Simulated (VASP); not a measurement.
# NaF (Fm-3m) in VASP: further runs

The runs below take NaF through single point, relaxation of cell and atoms, with r2SCAN, PBE.

Program: VASP 6.6.1. These are calculated values, not measurements. Logs are shortened: lines on timing, memory, paths and dates and some standing lists are left out, and cuts for length are marked.

### 1 The cell of the first run

Symmetry: Fm-3m, No. 225, cubic system. Conventional cell: a = 4.594 Å, b = 4.594 Å, c = 4.594 Å, α = 90.00°, β = 90.00°, γ = 90.00°. Na (site symmetry m-3m) has 6 F at 2.30 Å within 3.0 Å. Within 3.0 Å of F (site symmetry m-3m) lie 6 Na at 2.30 Å.

### 2 Single point, r2SCAN

The input, POSCAR:

```
NaF
1.0
    0.0000000000      2.2972497876      2.2972497876
    2.2972497876      0.0000000000      2.2972497876
    2.2972497876      2.2972497876      0.0000000000
Na F
1 1
Direct
    0.0000000000      0.0000000000      0.0000000000
    0.5000000000      0.5000000000      0.5000000000
```

The input, INCAR.step1:

```
ALGO = Normal ; EDIFF = 1E-4
ENCUT = 520 ; GGA = PE
ISMEAR = -1 ; LASPH = T
LCHARG = F ; LREAL = F
LWAVE = T ; NBANDS = 14
NELM = 60 ; PREC = Accurate
SIGMA = 0.02
```

The input, INCAR.step2:

```
ALGO = Normal ; EDIFF = 1E-6
ENCUT = 520 ; ISIF = 2
ISMEAR = -1 ; ISTART = 1
LASPH = T ; LCHARG = T
LELF = T ; LMIXTAU = T
LREAL = F ; LVHAR = T
LWAVE = F ; METAGGA = R2SCAN
NBANDS = 14 ; NELM = 60
PREC = Accurate ; SIGMA = 0.02
```

The input, KPOINTS:

```
k-points
0
Gamma
  8 8 8
```

Potentials or basis: VASP PAW PBE potentials, release 64 (Na_pv, F).

Started as:

```bash
> cat potpaw_PBE.64/Na_pv/POTCAR potpaw_PBE.64/F/POTCAR > POTCAR
> cp INCAR.step1 INCAR
> mpirun -np 1 vasp_std > vasp.out
> cp INCAR.step2 INCAR
> mpirun -np 1 vasp_std > vasp.out
```

OUTCAR:

```text
EDIFF = 1E-6
   ENCUT = 520
   ISIF = 2
   ISMEAR = -1
   ISTART = 1
   LASPH = T
   LREAL = F
   METAGGA = R2SCAN
   NELM = 60
   PREC = Accurate

 ion  position               nearest neighbor table
   1  0.000  0.000  0.000-   2 2.30   2 2.30   2 2.30   2 2.30   2 2.30   2 2.30
   2  0.500  0.500  0.500-   1 2.30   1 2.30   1 2.30   1 2.30   1 2.30   1 2.30

  LATTYP: Found a face centered cubic cell.
 ALAT       =     4.5944995752

  Lattice vectors:

 A1 = (   0.0000000000,   2.2972497876,   2.2972497876)
 A2 = (   2.2972497876,   0.0000000000,   2.2972497876)
 A3 = (   2.2972497876,   2.2972497876,   0.0000000000)

Analysis of symmetry for initial positions (statically):
=====================================================================
 Subroutine PRICEL returns:
 Original cell was already a primitive cell.

 Routine SETGRP: Setting up the symmetry group for a
 face centered cubic supercell.

 Subroutine GETGRP returns: Found 48 space group operations
 (whereof 48 operations were pure point group operations)
 out of a pool of 48 trial point group operations.

The static configuration has the point symmetry O_h .

Analysis of symmetry for dynamics (positions and initial velocities):
=====================================================================
 Subroutine PRICEL returns:
 Original cell was already a primitive cell.

 Routine SETGRP: Setting up the symmetry group for a
 face centered cubic supercell.

 Subroutine GETGRP returns: Found 48 space group operations
 (whereof 48 operations were pure point group operations)
 out of a pool of 48 trial point group operations.

The dynamic configuration has the point symmetry O_h .

 Subroutine INISYM returns: Found 48 space group operations
 (whereof 48 operations are pure point group operations),
 and found     1 'primitive' translations

----------------------------------------------------------------------------------------

                                     Primitive cell

  volume of cell :      24.2468

  direct lattice vectors                    reciprocal lattice vectors
     0.000000000  2.297249788  2.297249788    -0.217651560  0.217651560  0.217651560
     2.297249788  0.000000000  2.297249788     0.217651560 -0.217651560  0.217651560
     2.297249788  2.297249788  0.000000000     0.217651560  0.217651560 -0.217651560

  length of vectors
     3.248801806  3.248801806  3.248801806     0.376983560  0.376983560  0.376983560

  position of ions in fractional coordinates (direct lattice)
     0.000000000  0.000000000  0.000000000
     0.500000000  0.500000000  0.500000000

  ion indices of the primitive-cell ions
   primitive index   ion index
                 1           1
                 2           2

----------------------------------------------------------------------------------------

 KPOINTS: k-points

Automatic generation of k-mesh.
 Grid dimensions read from file:
 generate k-points for:    8    8    8

 Generating k-lattice:

  Cartesian coordinates                     Fractional coordinates (reciprocal lattice)
    -0.027206445  0.027206445  0.027206445     0.125000000  0.000000000  0.000000000
     0.027206445 -0.027206445  0.027206445     0.000000000  0.125000000  0.000000000
     0.027206445  0.027206445 -0.027206445     0.000000000  0.000000000  0.125000000

  Length of vectors
     0.047122945  0.047122945  0.047122945

  Shift w.r.t. Gamma in fractional coordinates (k-lattice)
     0.000000000  0.000000000  0.000000000

 Subroutine IBZKPT returns following result:
 ===========================================

 Found     29 irreducible k-points:

 Following reciprocal coordinates:
            Coordinates               Weight
  0.000000  0.000000  0.000000      1.000000
  0.125000  0.000000  0.000000      8.000000
  0.250000  0.000000  0.000000      8.000000
  0.375000  0.000000  0.000000      8.000000
  0.500000  0.000000  0.000000      4.000000
  0.125000  0.125000  0.000000      6.000000
[... 16 lines left out ...]
  0.500000  0.250000  0.125000     48.000000
 -0.375000  0.250000  0.125000     24.000000
 [... further k-points ...]
   k-points           NKPTS =     29   k-points in BZ     NKDIM =     29   number of bands    NBANDS=     14
   number of dos      NEDOS =    301   number of ions     NIONS =      2
   total plane-waves  NPLWV =  13824
   dimension x,y,z NGX =    24 NGY =   24 NGZ =   24
   dimension x,y,z NGXF=    48 NGYF=   48 NGZF=   48
   ions per type =               1   1
   NGX,Y,Z   is equivalent  to a cutoff of  12.28, 12.28, 12.28 a.u.
   NGXF,Y,Z  is equivalent  to a cutoff of  24.56, 24.56, 24.56 a.u.
 SYSTEM =  unknown system
   PREC   = accura    normal or accurate (medium, high low for compatibility)
   ISTART =      1    job   : 0-new  1-cont  2-samecut
   ICHARG =      0    charge: 1-file 2-atom 10-const
   ISPIN  =      1    spin polarized calculation?
   LNONCOLLINEAR =      F non collinear calculations
   LSORBIT =      F    spin-orbit coupling
   LASPH  =      T    aspherical Exc in radial PAW
   ENCUT  =  520.0 eV  38.22 Ry    6.18 a.u.   6.04  6.04  6.04*2*pi/ulx,y,z
   NELM   =     60;   NELMIN=  2; NELMDL=  0     # of ELM steps
   EDIFF  = 0.1E-05   stopping-criterion for ELM
   LREAL  =      F    real-space projection
   EDIFFG = 0.1E-04   stopping-criterion for IOM
   NSW    =      0    number of steps for IOM
   IBRION =     -1    ionic relax: 0-MD 1-quasi-New 2-CG
   NFREE  =      0    steps in history (QN), initial steepest desc. (CG)
   ISIF   =      2    stress and relaxation
   ISYM   =      2    0-nonsym 1-usesym 2-fastsym
   POTIM  = 0.5000    time-step for ionic-motion
   TEBEG  =    0.0;   TEEND  =   0.0 temperature during run
   PSTRESS=    0.0 pullay stress
   NELECT =      14.0000    total number of electrons
   NUPDOWN=      -1.0000    fix difference up-down
   EMIN   =  10.00;   EMAX   =-10.00  energy-range for DOS
   EFERMI =   0.00;   METHOD = LEGACY
   ISMEAR =    -1;   SIGMA  =   0.02  broadening in eV -4-tet -1-fermi 0-gaus
   EFERMI_NEDOS =   21; number of points for ismear=-14 and -15
   IALGO  =     38    algorithm
   IMIX   =      4    mixing-type and parameters
     AMIX     =   0.40;   BMIX     =  1.00
     AMIX_MAG =   1.60;   BMIX_MAG =  1.00
  volume/ion in A,a.u.               =      12.12        81.81
  Fermi-wavevector in a.u.,A,eV,Ry     =   1.363220  2.576112 25.284643  1.858369
  Thomas-Fermi vector in A             =   2.489642
   LORBIT       =      0    0 simple, 1 ext, 2 COOP (PROOUT), +10 PAW based schemes
   METAGGA = R2SCAN    functional components
   LHFCALC =     F    Hartree Fock is set to
   AEXX    =    0.0000 exact exchange contribution
   IVDW    =     0    specifies the selected vdW correction
   LEPSILON=     F    determine dielectric tensor
   LRPA    =     F    only Hartree local field effects (RPA)
 non-spin polarized calculation
  energy-cutoff  :      520.00
  volume of cell :       24.25
 maximum number of plane-waves:       666
   NGX = 13   NGY = 13   NGZ = 13

 number of electron      13.9999992 magnetization

 Free energy of the ion-electron system (eV)
  ---------------------------------------------------
  ext. energy  EPLUGINS =         0.00000000
  ---------------------------------------------------
  free energy    TOTEN  =       -12.60299522 eV

  energy without entropy =      -12.60299522  energy(sigma->0) =      -12.60299522

 E-fermi :  -2.1686     XC(G=0):  -9.9091

 val. band max:       -2.6142723282   @ k =   0.0000   0.0000   0.0000
 cond. band min:       4.7072240382   @ k =   0.0000   0.0000   0.0000
 fundamental gap:      7.3214963664
 Fermi energy:        -2.1686275222

 k-point     1 :       0.0000    0.0000    0.0000
  band No.  band energies     occupation
      1     -22.9535      2.00000
      2     -22.0379      2.00000
      3     -22.0375      2.00000
      4     -22.0375      2.00000
      5      -2.6143      2.00000
      6      -2.6143      2.00000
      7      -2.6143      2.00000
      8       4.7072      0.00000
      9      17.3582      0.00000
     10      17.3582      0.00000
     11      17.3582      0.00000
     12      20.0694      0.00000
     13      22.7086      0.00000
     14      22.7086      0.00000

 k-point     2 :       0.1250    0.0000    0.0000
  band No.  band energies     occupation
      1     -23.0322      2.00000
      2     -22.0396      2.00000
      3     -22.0392      2.00000
      4     -21.9383      2.00000
      5      -2.9048      2.00000
      6      -2.6560      2.00000
      7      -2.6559      2.00000
      8       5.2580      0.00000
      9      15.5697      0.00000
     10      17.6388      0.00000
     11      17.6388      0.00000
     12      22.2154      0.00000
     13      22.2681      0.00000
     14      22.2682      0.00000

 k-point     3 :       0.2500    0.0000    0.0000
  band No.  band energies     occupation
      1     -23.1789      2.00000
      2     -22.0437      2.00000
      3     -22.0433      2.00000
      4     -21.7412      2.00000
      5      -3.5095      2.00000
      6      -2.7552      2.00000
      7      -2.7551      2.00000
      8       6.6013      0.00000
      9      13.5140      0.00000
     10      18.3205      0.00000
     11      18.3207      0.00000
     12      21.6459      0.00000
     13      21.6460      0.00000
     14      23.4430      0.00000
[... 324 lines left out ...]
 k-point    23 :       0.5000    0.2500    0.1250
  band No.  band energies     occupation
      1     -23.1658      2.00000
      2     -22.0904      2.00000
      3     -22.0618      2.00000
      4     -21.6759      2.00000
      5      -3.8656      2.00000
      6      -3.1309      2.00000
      7      -2.9328      2.00000
      8       9.1433      0.00000
      9      11.9500      0.00000
     10      16.3814      0.00000
     11      18.1600      0.00000
     12      20.2662      0.00000
     13      22.4309      0.00000
     14      26.7934      0.00000

 k-point    24 :      -0.3750    0.2500    0.1250
  band No.  band energies     occupation
      1     -23.1731      2.00000
      2     -22.0934      2.00000
      3     -22.0696      2.00000
      4     -21.6527      2.00000
      5      -3.9400      2.00000
      6      -3.2127      2.00000
      7      -2.9724      2.00000
      8      10.1969      0.00000
      9      11.2326      0.00000
     10      16.0592      0.00000
     11      17.8412      0.00000
     12      20.9344      0.00000
     13      21.9801      0.00000
     14      27.0201      0.00000

 [... further k-points ...]
[... 5 lines left out ...]
  --------------------------------------------------------------------------------------
  -------------------------------------------------------------------------------------
  Total       -0.1282115     -0.1282115     -0.1282115      0.0000000      0.0000000     -0.0000000
  in kB       -8.4719435     -8.4719435     -8.4719435      0.0000000      0.0000000     -0.0000000
  external PRESSURE =      -8.4719435 kB  Pullay stress =       0.0000000 kB

 VOLUME and BASIS-vectors are now :
 -----------------------------------------------------------------------------
  energy-cutoff  :      520.00
  volume of cell :       24.25
      direct lattice vectors                 reciprocal lattice vectors
     0.000000000  2.297249788  2.297249788    -0.217651560  0.217651560  0.217651560
     2.297249788  0.000000000  2.297249788     0.217651560 -0.217651560  0.217651560
     2.297249788  2.297249788  0.000000000     0.217651560  0.217651560 -0.217651560

 POSITION                                       TOTAL-FORCE (eV/Angst)
 -----------------------------------------------------------------------------------
      0.00000      0.00000      0.00000         0.000000      0.000000      0.000000
      2.29725      2.29725      2.29725         0.000000      0.000000      0.000000
 -----------------------------------------------------------------------------------
    total drift:                                0.000000     -0.000000      0.000000

  FREE ENERGIE OF THE ION-ELECTRON SYSTEM (eV)
  ---------------------------------------------------
  free  energy   TOTEN  =       -12.6029952205 eV

  energy  without entropy=      -12.6029952205  energy(sigma->0) =      -12.60299522
```

Run time: 19 s. Hardware: 1 thread of Intel Xeon 6975P-C (Granite Rapids), shared host; peak memory 0.14 GiB.

What came out:

```yaml
Free_energy: -12.6030 eV
Pressure: -0.8 GPa
Band_gap_on_the_k_mesh: 7.32 eV, direct
```

Levels at points of the mesh, in eV from the valence-band top:
```tsv
k point	band 3	band 4	band 5	band 6	band 7	band 8	band 9	band 10	band 11	band 12
(0.00, 0.00, 0.00)	-19.42	-19.42	0.00	0.00	0.00	7.32	19.97	19.97	19.97	22.68
(0.50, 0.00, 0.00)	-19.43	-18.90	-1.61	-0.28	-0.28	11.80	13.64	21.70	21.70	24.21
(0.50, 0.50, 0.00)	-19.48	-19.48	-1.30	-0.41	-0.41	14.01	14.29	15.11	21.46	21.46
```

Caveat: the PAW data sets were made with another functional, which shifts forces and pressure a little. r2SCAN opens gaps a little over a GGA but as a rule still falls short of measured ones.

### 3 Single point, r2SCAN

POSCAR is that of step 2.

The input, INCAR.step1:

```
SYSTEM = NaF
  PREC = Accurate
  ENCUT = 520
  ISMEAR = 0
  SIGMA = 0.01
  LREAL = .FALSE.
  LASPH = .TRUE.
  NELM = 80
  NBANDS = 14
  GGA = PE
  ALGO = Normal
  EDIFF = 1E-4
  LWAVE = .TRUE.
  LCHARG = .FALSE.
```

The input, INCAR.step2:

```
SYSTEM = NaF
  PREC = Accurate
  ENCUT = 520
  EDIFF = 1E-7
  ISMEAR = 0
  SIGMA = 0.01
  LREAL = .FALSE.
  LASPH = .TRUE.
  NELM = 80
  ALGO = Normal
  ISIF = 2
  LWAVE = .FALSE.
  LCHARG = .FALSE.
  METAGGA = R2SCAN
  LMIXTAU = .TRUE.
  NBANDS = 14
  ISTART = 1
```

The input, KPOINTS:

```
Automatic mesh
0
G
  10 10 10
  0 0 0
```

Potentials or basis: VASP PAW PBE potentials, release 64 (Na_pv, F).

Started as:

```bash
> cat potpaw_PBE.64/Na_pv/POTCAR potpaw_PBE.64/F/POTCAR > POTCAR
> cp INCAR.step1 INCAR
> mpirun -np 1 vasp_std > vasp.out
> cp INCAR.step2 INCAR
> mpirun -np 1 vasp_std > vasp.out
```

OUTCAR:

```text
SYSTEM = NaF
   PREC = Accurate
   ENCUT = 520
   EDIFF = 1E-7
   ISMEAR = 0
   LREAL = .FALSE.
   LASPH = .TRUE.
   NELM = 80
   ISIF = 2
   METAGGA = R2SCAN
   ISTART = 1

 ion  position               nearest neighbor table
   1  0.000  0.000  0.000-   2 2.30   2 2.30   2 2.30   2 2.30   2 2.30   2 2.30
   2  0.500  0.500  0.500-   1 2.30   1 2.30   1 2.30   1 2.30   1 2.30   1 2.30

  LATTYP: Found a face centered cubic cell.
 ALAT       =     4.5944995752

  Lattice vectors:

 A1 = (   0.0000000000,   2.2972497876,   2.2972497876)
 A2 = (   2.2972497876,   0.0000000000,   2.2972497876)
 A3 = (   2.2972497876,   2.2972497876,   0.0000000000)

Analysis of symmetry for initial positions (statically):
=====================================================================
 Subroutine PRICEL returns:
 Original cell was already a primitive cell.

 Routine SETGRP: Setting up the symmetry group for a
 face centered cubic supercell.

 Subroutine GETGRP returns: Found 48 space group operations
 (whereof 48 operations were pure point group operations)
 out of a pool of 48 trial point group operations.

The static configuration has the point symmetry O_h .

Analysis of symmetry for dynamics (positions and initial velocities):
[... 169 lines left out ...]
      2     -22.0376      2.00000
      3     -22.0371      2.00000
      4     -22.0371      2.00000
      5      -2.6145      2.00000
      6      -2.6144      2.00000
      7      -2.6144      2.00000
      8       4.7068      0.00000
      9      17.3576      0.00000
     10      17.3577      0.00000
     11      17.3577      0.00000
     12      20.0688      0.00000
     13      22.7082      0.00000
     14      22.7082      0.00000
[... 377 lines left out ...]
      1     -22.9899      2.00000
      2     -22.0870      2.00000
      3     -22.0784      2.00000
      4     -21.8781      2.00000
      5      -3.8086      2.00000
      6      -3.0079      2.00000
      7      -2.9514      2.00000
      8       9.0968      0.00000
      9      12.0064      0.00000
     10      15.6430      0.00000
     11      18.5060      0.00000
     12      18.6118      0.00000
     13      24.5207      0.00000
     14      25.4541      0.00000

 [... further k-points ...]
[... 5 lines left out ...]
  --------------------------------------------------------------------------------------
  -------------------------------------------------------------------------------------
  Total       -0.1345472     -0.1345472     -0.1345472     -0.0000000      0.0000000     -0.0000000
  in kB       -8.8905870     -8.8905870     -8.8905870     -0.0000000      0.0000000     -0.0000000
  external PRESSURE =      -8.8905870 kB  Pullay stress =       0.0000000 kB

 VOLUME and BASIS-vectors are now :
 -----------------------------------------------------------------------------
  energy-cutoff  :      520.00
  volume of cell :       24.25
      direct lattice vectors                 reciprocal lattice vectors
     0.000000000  2.297249788  2.297249788    -0.217651560  0.217651560  0.217651560
     2.297249788  0.000000000  2.297249788     0.217651560 -0.217651560  0.217651560
     2.297249788  2.297249788  0.000000000     0.217651560  0.217651560 -0.217651560

 POSITION                                       TOTAL-FORCE (eV/Angst)
 -----------------------------------------------------------------------------------
      0.00000      0.00000      0.00000         0.000000      0.000000      0.000000
      2.29725      2.29725      2.29725         0.000000      0.000000      0.000000
 -----------------------------------------------------------------------------------
    total drift:                                0.000000     -0.000000      0.000000

  FREE ENERGIE OF THE ION-ELECTRON SYSTEM (eV)
  ---------------------------------------------------
  free  energy   TOTEN  =       -12.6029479568 eV

  energy  without entropy=      -12.6029479568  energy(sigma->0) =      -12.60294796
```

OSZICAR.step1:

```text
N       E                     dE             d eps       ncg     rms          rms(c)
DAV:   1     0.111243126252E+03    0.11124E+03   -0.78421E+03  1340   0.123E+03
DAV:   2    -0.397063100171E+01   -0.11521E+03   -0.10679E+03  1448   0.347E+02
DAV:   3    -0.939703661360E+01   -0.54264E+01   -0.54173E+01  1652   0.693E+01
DAV:   4    -0.944137059884E+01   -0.44334E-01   -0.44332E-01  1448   0.666E+00
DAV:   5    -0.944182429740E+01   -0.45370E-03   -0.45370E-03  1658   0.665E-01    0.543E+00
DAV:   6    -0.855698987537E+01    0.88483E+00   -0.30397E+00  1572   0.150E+01    0.180E+00
DAV:   7    -0.854763920468E+01    0.93507E-02   -0.29137E-02  1394   0.204E+00    0.105E+00
DAV:   8    -0.854905572078E+01   -0.14165E-02   -0.27575E-02  1406   0.323E+00    0.145E-01
DAV:   9    -0.854965306944E+01   -0.59735E-03   -0.38273E-03  1628   0.580E-01    0.111E-01
DAV:  10    -0.854958839017E+01    0.64679E-04   -0.66187E-04  1418   0.312E-01
   1 F= -.85495884E+01 E0= -.85495884E+01  d E =-.168675-123
```

Wall time 29 s (1 thread of Intel Xeon 6975P-C (Granite Rapids), shared host); peak memory 0.14 GiB.

What came out:

```
Free energy            : -12.6029 eV
Pressure               : -0.9 GPa
Band gap on the k mesh : 7.32 eV, direct
```

Caveat: the PAW data sets were made with another functional, which shifts forces and pressure a little. A k mesh can miss the band edges.

(Continued in part 2 of 2.)
